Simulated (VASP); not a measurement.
# Lattice vibrations of SnSe2, part 3 of 5

Wanted: whether SnSe2 is dynamically stable, and its vibrational spectrum. The start is a cell from a database of measured crystal structures.

VASP 6.6.1; PBEsol; plane waves and PAW (Sn_d, Se).

So far. Step 2 (Relax the host): The run ended after 6 ionic steps, 0.034 eV below its first step, once forces and stress met EDIFFG = -0.02. Step 3 (Tight relaxation): The run ended after 13 ionic steps, 0.003 eV below its first step, once forces and stress met EDIFFG = -0.002. The relaxed cell has a = 3.818, c = 6.116 Å (conventional setting).

### Step 4. Born charges and dielectric tensor

In a polar insulator long-range dipole fields split longitudinal from transverse optical modes; these two tensors supply that term.

The input, INCAR:

```
SYSTEM = SnSe2
PREC = Accurate
ENCUT = 350
EDIFF = 1E-08
NELM = 120
ISMEAR = 0
SIGMA = 0.05
LREAL = .FALSE.
ALGO = Normal
GGA = PS
NBANDS = 19
LWAVE = .FALSE.
LCHARG = .FALSE.
KPAR = 4
LEPSILON = .TRUE.
```

The input, POSCAR:

```
SnSe2
1.0
    3.8182361401      0.0000000000      0.0000000000
   -1.9091180700      3.3066894950      0.0000000000
    0.0000000000      0.0000000000      6.1158141488
Sn Se
1 2
Direct
    0.0000000000      0.0000000000      0.0000000000
    0.6666666667      0.3333333333      0.7404062048
    0.3333333333      0.6666666667      0.2595937952
```

The input, KPOINTS:

```
Automatic mesh
0
Gamma
8 8 5
0 0 0
```

The projector-augmented-wave data sets are Sn_d and Se (PBE family, release 64).

Command:

```bash
$ mpirun -np 4 vasp_std
```

The program printed:

```text
[... set-up lines as in an earlier step ...]
 entering main loop
       N       E                     dE             d eps       ncg     rms          rms(c)
DAV:   1     0.172699266487E+03    0.17270E+03   -0.99105E+03  1529   0.120E+03
DAV:   2     0.546372200987E+01   -0.16724E+03   -0.16224E+03  1620   0.315E+02
DAV:   3    -0.126717833363E+02   -0.18136E+02   -0.17720E+02  1874   0.103E+02
DAV:   4    -0.132282812364E+02   -0.55650E+00   -0.55565E+00  1812   0.194E+01
DAV:   5    -0.132409146908E+02   -0.12633E-01   -0.12633E-01  2097   0.291E+00    0.495E+00
DAV:   6    -0.130040280674E+02    0.23689E+00   -0.47319E-01  2253   0.778E+00    0.313E+00
DAV:   7    -0.129780505088E+02    0.25978E-01   -0.13966E-01  1813   0.261E+00    0.896E-01
DAV:   8    -0.129761053987E+02    0.19451E-02   -0.10265E-02  1895   0.986E-01    0.251E-01
DAV:   9    -0.129761224801E+02   -0.17081E-04   -0.10868E-03  1695   0.238E-01    0.743E-02
DAV:  10    -0.129761252328E+02   -0.27527E-05   -0.90332E-05  1881   0.597E-02    0.281E-02
DAV:  11    -0.129761367972E+02   -0.11564E-04   -0.20470E-05  1622   0.252E-02    0.548E-03
DAV:  12    -0.129761369708E+02   -0.17359E-06   -0.11169E-06  2030   0.810E-03    0.457E-03
DAV:  13    -0.129761372130E+02   -0.24221E-06   -0.77354E-07  1628   0.539E-03    0.185E-03
DAV:  14    -0.129761372333E+02   -0.20306E-07   -0.33750E-08  1761   0.105E-03    0.838E-04
DAV:  15    -0.129761372327E+02    0.56434E-09   -0.76337E-09  1289   0.635E-04
   1 F= -.12976137E+02 E0= -.12976137E+02  d E =-.159650E-16
 Linear response reoptimize wavefunctions to high precision
DAV:   1    -0.129761372448E+02   -0.12122E-07   -0.13772E-09  1329   0.228E-04
DAV:   2    -0.129761372448E+02    0.48658E-10   -0.92531E-11   877   0.747E-05
 Linear response G [H, r] |phi>, progress :
  Direction:   1
       N       E                     dE             d eps       ncg     rms
RMM:   1    -0.514324098000E+02   -0.51432E+02    0.10990E+03  1829   0.304E+02
RMM:   2    -0.905811300279E+02   -0.39149E+02   -0.49712E+01  2990   0.436E+01
RMM:   3    -0.910003680536E+02   -0.41924E+00   -0.12222E+00  2994   0.104E+01
RMM:   4    -0.910615531999E+02   -0.61185E-01   -0.19677E-01  3260   0.308E+00
RMM:   5    -0.910644471319E+02   -0.28939E-02   -0.16549E-02  3257   0.117E+00
RMM:   6    -0.910671618065E+02   -0.27147E-02   -0.11061E-02  3350   0.433E-01
RMM:   7    -0.910672204444E+02   -0.58638E-04   -0.18967E-03  3386   0.175E-01
RMM:   8    -0.910672395938E+02   -0.19149E-04    0.16961E-04  3508   0.706E-02
RMM:   9    -0.910672422571E+02   -0.26634E-05    0.64816E-04  3459   0.258E-02
RMM:  10    -0.910672441800E+02   -0.19229E-05    0.49099E-04  3385   0.114E-02
RMM:  11    -0.910672441295E+02    0.50541E-07    0.13633E-04  3146   0.538E-03
RMM:  12    -0.910672440206E+02    0.10890E-06    0.49641E-05  2679   0.301E-03
RMM:  13    -0.910672442096E+02   -0.18908E-06   -0.18323E-05  2337   0.185E-03
RMM:  14    -0.910672443433E+02   -0.13368E-06    0.13963E-05  2149   0.140E-03
RMM:  15    -0.910672443197E+02    0.23638E-07   -0.39249E-05  2049   0.118E-03
RMM:  16    -0.910672444207E+02   -0.10107E-06    0.22896E-05  1969   0.106E-03
RMM:  17    -0.910672442635E+02    0.15724E-06   -0.38760E-05  1952   0.985E-04
RMM:  18    -0.910672444419E+02   -0.17842E-06    0.70970E-07  1924   0.947E-04
RMM:  19    -0.910672443735E+02    0.68450E-07   -0.27743E-05  1874   0.927E-04
RMM:  20    -0.910672444380E+02   -0.64522E-07    0.13474E-05  1856   0.921E-04
 Linear response G [H, r] |phi>, progress :
  Direction:   2
       N       E                     dE             d eps       ncg     rms
RMM:   1    -0.547357891314E+02   -0.54736E+02    0.10526E+03  1852   0.301E+02
RMM:   2    -0.891437017825E+02   -0.34408E+02   -0.50326E+01  2975   0.429E+01
RMM:   3    -0.893478698633E+02   -0.20417E+00   -0.13785E+00  3011   0.101E+01
RMM:   4    -0.894010798146E+02   -0.53210E-01   -0.15853E-01  3298   0.287E+00
RMM:   5    -0.894060421333E+02   -0.49623E-02   -0.18460E-02  3301   0.989E-01
RMM:   6    -0.894081507125E+02   -0.21086E-02   -0.76199E-03  3404   0.352E-01
RMM:   7    -0.894081887533E+02   -0.38041E-04   -0.10102E-03  3412   0.134E-01
RMM:   8    -0.894082147903E+02   -0.26037E-04   -0.17404E-04  3496   0.479E-02
RMM:   9    -0.894082178884E+02   -0.30981E-05    0.14904E-03  3457   0.191E-02
RMM:  10    -0.894082192945E+02   -0.14061E-05    0.46843E-04  3334   0.806E-03
RMM:  11    -0.894082192946E+02   -0.10344E-09    0.18950E-04  3092   0.397E-03
RMM:  12    -0.894082193893E+02   -0.94747E-07    0.11512E-04  2635   0.213E-03
RMM:  13    -0.894082192404E+02    0.14893E-06   -0.13565E-05  2310   0.152E-03
RMM:  14    -0.894082193122E+02   -0.71817E-07    0.35992E-05  2111   0.121E-03
RMM:  15    -0.894082193230E+02   -0.10792E-07   -0.35398E-05  2024   0.111E-03
RMM:  16    -0.894082193803E+02   -0.57274E-07    0.21038E-05  2002   0.106E-03
RMM:  17    -0.894082192886E+02    0.91641E-07    0.31342E-07  1982   0.102E-03
RMM:  18    -0.894082193369E+02   -0.48266E-07   -0.24244E-05  1942   0.101E-03
RMM:  19    -0.894082193193E+02    0.17641E-07   -0.13100E-05  1916   0.100E-03
 Linear response G [H, r] |phi>, progress :
  Direction:   3
       N       E                     dE             d eps       ncg     rms
RMM:   1    -0.625981231679E+02   -0.62598E+02    0.10284E+03  1872   0.302E+02
RMM:   2    -0.895903531006E+02   -0.26992E+02   -0.50027E+01  2904   0.422E+01
RMM:   3    -0.898088579782E+02   -0.21850E+00   -0.11538E+00  3010   0.103E+01
RMM:   4    -0.898830883591E+02   -0.74230E-01   -0.19035E-01  3279   0.294E+00
RMM:   5    -0.898855880941E+02   -0.24997E-02   -0.26108E-03  3278   0.110E+00
RMM:   6    -0.898893020977E+02   -0.37140E-02   -0.78933E-03  3382   0.390E-01
RMM:   7    -0.898893599006E+02   -0.57803E-04   -0.46576E-04  3346   0.143E-01
RMM:   8    -0.898894296120E+02   -0.69711E-04   -0.14875E-04  3405   0.559E-02
RMM:   9    -0.898894293861E+02    0.22586E-06    0.14738E-05  3365   0.226E-02
RMM:  10    -0.898894323999E+02   -0.30138E-05    0.17740E-04  3287   0.973E-03
RMM:  11    -0.898894326057E+02   -0.20582E-06    0.25807E-05  2953   0.421E-03
RMM:  12    -0.898894327092E+02   -0.10349E-06    0.51133E-05  2380   0.194E-03
RMM:  13    -0.898894327498E+02   -0.40607E-07    0.15263E-05  2162   0.920E-04
RMM:  14    -0.898894328157E+02   -0.65895E-07    0.16259E-07  1989   0.559E-04
RMM:  15    -0.898894328427E+02   -0.27004E-07    0.97489E-06  1784   0.380E-04
RMM:  16    -0.898894328396E+02    0.30767E-08   -0.76140E-07  1656   0.303E-04
RMM:  17    -0.898894328536E+02   -0.13974E-07    0.71715E-06  1512   0.265E-04
RMM:  18    -0.898894328441E+02    0.94896E-08    0.44451E-06  1447   0.250E-04
[...]
RMM:   2    -0.287908629545E+01   -0.16944E+01   -0.20172E-01  2931   0.234E+00
RMM:   3    -0.289472674783E+01   -0.15640E-01   -0.15343E-02  2999   0.509E-01
RMM:   4    -0.289499027568E+01   -0.26353E-03   -0.68893E-04  3040   0.138E-01
RMM:   5    -0.289501974298E+01   -0.29467E-04   -0.12204E-04  3172   0.435E-02
RMM:   6    -0.289502152087E+01   -0.17779E-05   -0.14167E-05  3105   0.143E-02
RMM:   7    -0.289502178979E+01   -0.26892E-06   -0.14542E-06  3128   0.452E-03
RMM:   8    -0.289502181325E+01   -0.23456E-07   -0.21673E-07  2960   0.170E-03
RMM:   9    -0.289502181816E+01   -0.49123E-08   -0.35092E-07  2424   0.685E-04
RMM:  10    -0.289502182539E+01   -0.72311E-08   -0.25541E-07  1797   0.359E-04
RMM:  11    -0.289502182607E+01   -0.68221E-09   -0.58514E-08  1499   0.200E-04
 change of polarisation eV/A/(eV/A) component  1 :     5.790    -1.699    -0.214
 dielectric tensor                  component  1 :    14.569    -3.982    -0.502
 Linear response to external field (no local field effect), progress :
  Direction:   2
       N       E                     dE             d eps       ncg     rms          rms(c)
RMM:   1    -0.125856167985E+01   -0.12586E+01   -0.12423E+00  2100   0.989E+00
RMM:   2    -0.289258643876E+01   -0.16340E+01   -0.15149E-01  2931   0.233E+00
RMM:   3    -0.291523632878E+01   -0.22650E-01   -0.14506E-02  2998   0.495E-01
RMM:   4    -0.291544390344E+01   -0.20757E-03   -0.70996E-04  3083   0.136E-01
RMM:   5    -0.291547848921E+01   -0.34586E-04   -0.15128E-04  3189   0.429E-02
RMM:   6    -0.291548080730E+01   -0.23181E-05   -0.16515E-05  3126   0.139E-02
RMM:   7    -0.291548124436E+01   -0.43706E-06   -0.18156E-06  3170   0.441E-03
RMM:   8    -0.291548128428E+01   -0.39915E-07   -0.29079E-07  2980   0.146E-03
RMM:   9    -0.291548129127E+01   -0.69900E-08    0.42654E-07  2504   0.550E-04
RMM:  10    -0.291548129043E+01    0.83159E-09    0.45230E-07  1799   0.258E-04
RMM:  11    -0.291548128943E+01    0.10002E-08    0.73349E-08  1491   0.151E-04
 change of polarisation eV/A/(eV/A) component  2 :    -1.699     5.831    -0.770
 dielectric tensor                  component  2 :    -3.982    14.665    -1.805
 Linear response to external field (no local field effect), progress :
  Direction:   3
       N       E                     dE             d eps       ncg     rms          rms(c)
RMM:   1    -0.139026693272E+01   -0.13903E+01   -0.31776E+00  2136   0.931E+00
RMM:   2    -0.290953180496E+01   -0.15193E+01   -0.20327E-01  2955   0.226E+00
RMM:   3    -0.292511496687E+01   -0.15583E-01   -0.98666E-03  2985   0.448E-01
RMM:   4    -0.292541778819E+01   -0.30282E-03   -0.50990E-04  3008   0.116E-01
RMM:   5    -0.292543384015E+01   -0.16052E-04   -0.54033E-05  3156   0.343E-02
RMM:   6    -0.292543500875E+01   -0.11686E-05   -0.53195E-06  3115   0.100E-02
RMM:   7    -0.292543509157E+01   -0.82812E-07   -0.48171E-07  3102   0.313E-03
RMM:   8    -0.292543509425E+01   -0.26844E-08    0.97527E-07  2871   0.113E-03
RMM:   9    -0.292543509846E+01   -0.42092E-08    0.52232E-06  2406   0.440E-04
RMM:  10    -0.292543509425E+01    0.42109E-08    0.81346E-07  1739   0.230E-04
RMM:  11    -0.292543510056E+01   -0.63084E-08    0.36878E-08  1506   0.122E-04
 change of polarisation eV/A/(eV/A) component  3 :    -0.214    -0.770     5.851
 dielectric tensor                  component  3 :    -0.502    -1.805    14.711
 Linear response to external field, progress :
  Direction:   1
       N       E                     dE             d eps       ncg     rms          rms(c)
RMM:   1    -0.123324619472E+01   -0.12332E+01   -0.86604E-01  4930   0.100E+01
RMM:   2    -0.288648609160E+01   -0.16532E+01   -0.18053E-01  6798   0.234E+00    0.238E+00
RMM:   3    -0.279360818313E+01    0.92878E-01   -0.12443E-01  6316   0.177E+00    0.126E+00
RMM:   4    -0.285546712325E+01   -0.61859E-01   -0.97898E-02  6566   0.157E+00    0.321E-01
RMM:   5    -0.289123020141E+01   -0.35763E-01   -0.36349E-03  6656   0.406E-01    0.418E-02
RMM:   6    -0.289113814513E+01    0.92056E-04   -0.27267E-04  7092   0.120E-01    0.268E-02
RMM:   7    -0.289332048171E+01   -0.21823E-02   -0.37721E-05  6727   0.395E-02    0.360E-03
RMM:   8    -0.289358597930E+01   -0.26550E-03   -0.13794E-06  7402   0.128E-02    0.161E-03
RMM:   9    -0.289358092777E+01    0.50515E-05   -0.44008E-06  7140   0.408E-03    0.302E-04
RMM:  10    -0.289358767074E+01   -0.67430E-05    0.57364E-07  7043   0.148E-03    0.172E-04
RMM:  11    -0.289358497809E+01    0.26927E-05   -0.47622E-07  7296   0.596E-04    0.322E-05
RMM:  12    -0.289358474908E+01    0.22901E-06   -0.15479E-07  5920   0.190E-04    0.183E-05
RMM:  13    -0.289358429784E+01    0.45124E-06   -0.92019E-08  3359   0.692E-05    0.578E-06
 change of polarisation eV/A/(eV/A) component  1 :     5.468    -1.355     0.002
 dielectric tensor                  component  1 :    13.813    -3.176     0.006
 Linear response to external field, progress :
  Direction:   2
       N       E                     dE             d eps       ncg     rms          rms(c)
RMM:   1    -0.123137996137E+01   -0.12314E+01   -0.84738E-01  4889   0.991E+00
RMM:   2    -0.288483619079E+01   -0.16535E+01   -0.17117E-01  6824   0.232E+00    0.238E+00
RMM:   3    -0.279371946707E+01    0.91117E-01   -0.12338E-01  6334   0.176E+00    0.126E+00
RMM:   4    -0.285593332791E+01   -0.62214E-01   -0.10005E-01  6573   0.158E+00    0.319E-01
RMM:   5    -0.289079803191E+01   -0.34865E-01   -0.37719E-03  6724   0.413E-01    0.404E-02
RMM:   6    -0.289123000070E+01   -0.43197E-03   -0.31299E-04  7098   0.124E-01    0.263E-02
RMM:   7    -0.289325604421E+01   -0.20260E-02   -0.37147E-05  6811   0.403E-02    0.398E-03
RMM:   8    -0.289357508750E+01   -0.31904E-03   -0.12295E-05  7458   0.136E-02    0.158E-03
RMM:   9    -0.289358786476E+01   -0.12777E-04   -0.38285E-06  7159   0.422E-03    0.441E-04
RMM:  10    -0.289358654546E+01    0.13193E-05   -0.17748E-06  7109   0.154E-03    0.160E-04
RMM:  11    -0.289358544627E+01    0.10992E-05   -0.11504E-06  7486   0.586E-04    0.630E-05
RMM:  12    -0.289358582455E+01   -0.37828E-06    0.19447E-07  5813   0.234E-04    0.121E-05
RMM:  13    -0.289358538124E+01    0.44331E-06   -0.22007E-07  4051   0.868E-05    0.745E-06
 change of polarisation eV/A/(eV/A) component  2 :    -1.356     5.468    -0.000
 dielectric tensor                  component  2 :    -3.177    13.813    -0.000
 Linear response to external field, progress :
  Direction:   3
       N       E                     dE             d eps       ncg     rms          rms(c)
RMM:   1    -0.139026693271E+01   -0.13903E+01   -0.31776E+00  2136   0.931E+00
RMM:   2    -0.290952294355E+01   -0.15193E+01   -0.20319E-01  2951   0.226E+00    0.316E+00
RMM:   3    -0.236981508933E+01    0.53971E+00   -0.53404E-01  2821   0.268E+00    0.101E+00
RMM:   4    -0.238790448063E+01   -0.18089E-01   -0.39653E-02  2952   0.897E-01    0.578E-01
RMM:   5    -0.243424854314E+01   -0.46344E-01   -0.15098E-02  2719   0.628E-01    0.113E-01
RMM:   6    -0.243721042243E+01   -0.29619E-02   -0.10047E-03  3074   0.181E-01    0.569E-02
RMM:   7    -0.244387592448E+01   -0.66655E-02   -0.24636E-04  2872   0.883E-02    0.190E-02
RMM:   8    -0.244368365861E+01    0.19227E-03   -0.17921E-05  3067   0.237E-02    0.693E-03
RMM:   9    -0.244383668957E+01   -0.15303E-03   -0.50031E-06  2949   0.968E-03    0.107E-03
RMM:  10    -0.244383275120E+01    0.39384E-05   -0.29325E-06  3177   0.295E-03    0.783E-04
RMM:  11    -0.244384261260E+01   -0.98614E-05    0.39392E-06  2849   0.113E-03    0.123E-04
RMM:  12    -0.244384121727E+01    0.13953E-05    0.27756E-08  3062   0.338E-04    0.897E-05
RMM:  13    -0.244384342318E+01   -0.22059E-05    0.52854E-07  2551   0.159E-04    0.234E-05
RMM:  14    -0.244384292346E+01    0.49972E-06    0.27780E-07  1602   0.634E-05    0.117E-05
RMM:  15    -0.244384261607E+01    0.30739E-06   -0.11987E-07   919   0.480E-05    0.220E-06
 change of polarisation eV/A/(eV/A) component  3 :    -0.266    -0.673     4.650
 dielectric tensor                  component  3 :    -0.624    -1.576    11.898
 Born effective charges drift removed
```

The job ended after 49 s (4 MPI ranks of Intel Xeon 6975P-C (Granite Rapids), shared host; peak memory 1.2 GiB).

From OUTCAR (step 4):

```text
  LATTYP: Found a hexagonal cell.
 ALAT       =     3.8182361401
 C/A-ratio  =     1.6017380603

The static configuration has the point symmetry D_3d.

 Found     40 irreducible k-points:

   ENCUT  =  350.0 eV  25.72 Ry    5.07 a.u.   5.82  5.82  9.33*2*pi/ulx,y,z

   NELECT =      26.0000    total number of electrons

  Total       -0.0018253     -0.0018253     -0.0158335     -0.0000000      0.0000000      0.0000000
  in kB       -0.0378727     -0.0378727     -0.3285310     -0.0000000      0.0000000      0.0000000
  external PRESSURE =      -0.1347588 kB  Pullay stress =       0.0000000 kB

  energy-cutoff  :      350.00
  volume of cell :       77.22
      direct lattice vectors                 reciprocal lattice vectors
     3.818236140  0.000000000  0.000000000     0.261901036  0.151208634  0.000000000
    -1.909118070  3.306689495  0.000000000     0.000000000  0.302417267  0.000000000
     0.000000000  0.000000000  6.115814149     0.000000000  0.000000000  0.163510528

 POSITION                                       TOTAL-FORCE (eV/Angst)
 -----------------------------------------------------------------------------------
      0.00000      0.00000      0.00000        -0.000000      0.000000      0.000000
      1.90912      1.10223      4.52819         0.000000     -0.000000     -0.001206
     -0.00000      2.20446      1.58763        -0.000000      0.000000      0.001206
 -----------------------------------------------------------------------------------
    total drift:                               -0.000000     -0.000000     -0.000000

 MACROSCOPIC STATIC DIELECTRIC TENSOR (including local field effects in DFT)
 ------------------------------------------------------
          13.812951     0.000000    -0.000000
           0.000000    13.812951     0.000000
          -0.000000    -0.000000    11.898118
 ------------------------------------------------------

 PIEZOELECTRIC TENSOR (including local field effects)  for field in x, y, z        (C/m^2)
          XX          YY          ZZ          XY          YZ          ZX
  --------------------------------------------------------------------------------
  x     0.00000     0.00000     0.00000     0.00000     0.00000     0.00000
  y     0.00000     0.00000     0.00000     0.00000     0.00000     0.00000
  z     0.00000     0.00000     0.00000     0.00000     0.00000     0.00000

 BORN EFFECTIVE CHARGES (including local field effects) (in |e|, cummulative output)
 ---------------------------------------------------------------------------------
 ion    1
    1     5.18807     0.00000     0.00000
    2     0.00000     5.18807     0.00000
    3    -0.00000     0.00000     2.19536
 ion    2
    1    -2.59403    -0.00000     0.00000
    2    -0.00000    -2.59403     0.00000
    3     0.00000     0.00000    -1.09768
 ion    3
    1    -2.59403    -0.00000     0.00000
    2    -0.00000    -2.59403     0.00000
    3     0.00000     0.00000    -1.09768

[... 4 parts as in an earlier step ...]

[... 2 further parts left out ...]
```

Energies printed during the response cycles are not total energies of the cell. With a direct gap this small, the dielectric response converges slowly with the mesh, so tensor and charges are uncertain; a mesh that holds the point of the least gap tends to give too large a tensor.

Numbers from this step:

```yaml
fermi_energy: 4.39 eV
pressure: -0.01348 GPa
least_direct_gap_on_the_k_mesh: 0.9368 eV
```

Electronic dielectric tensor with local fields:

```
13.81  0.00  0.00
 0.00 13.81  0.00
 0.00  0.00 11.90
```

Born effective charge (e), principal values of the symmetric part by kind of site:

| atom | atoms with these values | low | middle | high | mean |
| --- | --- | --- | --- | --- | --- |
| Sn1 | 1 | 2.20 | 5.19 | 5.19 | 4.19 |
| Se2 | 2 | -2.59 | -2.59 | -1.10 | -2.10 |

In full for Se2:

```
-2.59  0.00  0.00
 0.00 -2.59  0.00
 0.00  0.00 -1.10
```

### Correction: too coarse a k mesh for the dielectric tensor

The dielectric tensor of the dielectric run in step 4 comes from a 8×8×5 mesh. It converges far more slowly with the k mesh than the energy does, because the transitions with the least energy weigh most and often lie in a small part of the zone. VASP doesn't warn of that, so only denser meshes can show it.

The rerun has a denser mesh.

KPOINTS:

```
Automatic mesh
0
Gamma
24 24 15
0 0 0
```

The runs of the test:

| run | k mesh | ε∞ xx | ε∞ zz | Born charge xx of the first Sn (e) | Born charge zz of the first Sn (e) | wall time |
| --- | --- | --- | --- | --- | --- | --- |
| first run | 8×8×5 | 13.813 | 11.898 | 5.188 | 2.195 | 49 s |
| the same again | 8×8×5 | 13.813 | 11.898 | 5.188 | 2.195 | 79 s |
| test | 12×12×8 | 12.979 | 11.497 | 5.133 | 2.219 | 4.7 min |
| test | 16×16×10 | 12.819 | 11.426 | 5.127 | 2.223 | 9.6 min |
| rerun | 24×24×15 | 12.778 | 11.395 | 5.126 | 2.223 | 32 min |

The last two rows agree within 0.041 in ε∞ and 0.001 e, so these results are converged in this setting to about that. The first run was on 4 MPI ranks of Intel Xeon 6975P-C (Granite Rapids), shared host. The new runs used another build of VASP 6.6.1, on 4 MPI ranks of AMD EPYC (Zen 3) in a virtual machine, shared host.

ε∞ xx goes from 13.813 to 12.778 (-7.5 %) and ε∞ zz goes from 11.898 to 11.395 (-4.2 %). These values supersede the first ones. Other numbers and conclusions above still rest on the first settings, and may be off too.

[end of part 3 of 5]

[Lines on the potential files, build, host, timing and source positions are cut from VASP's logs without a mark.]

[Logs are printed without paths, hosts, clocks, repeated set-up lines and the standing remarks that a program may print on its own settings, such as how far it seeks lower states.]

[Hosts, paths, dates, database ids (printed as entryN), source tags and the programs' standing remarks are cut or masked in the printed files.]

[Runs that stopped without an error message from VASP are left out.]
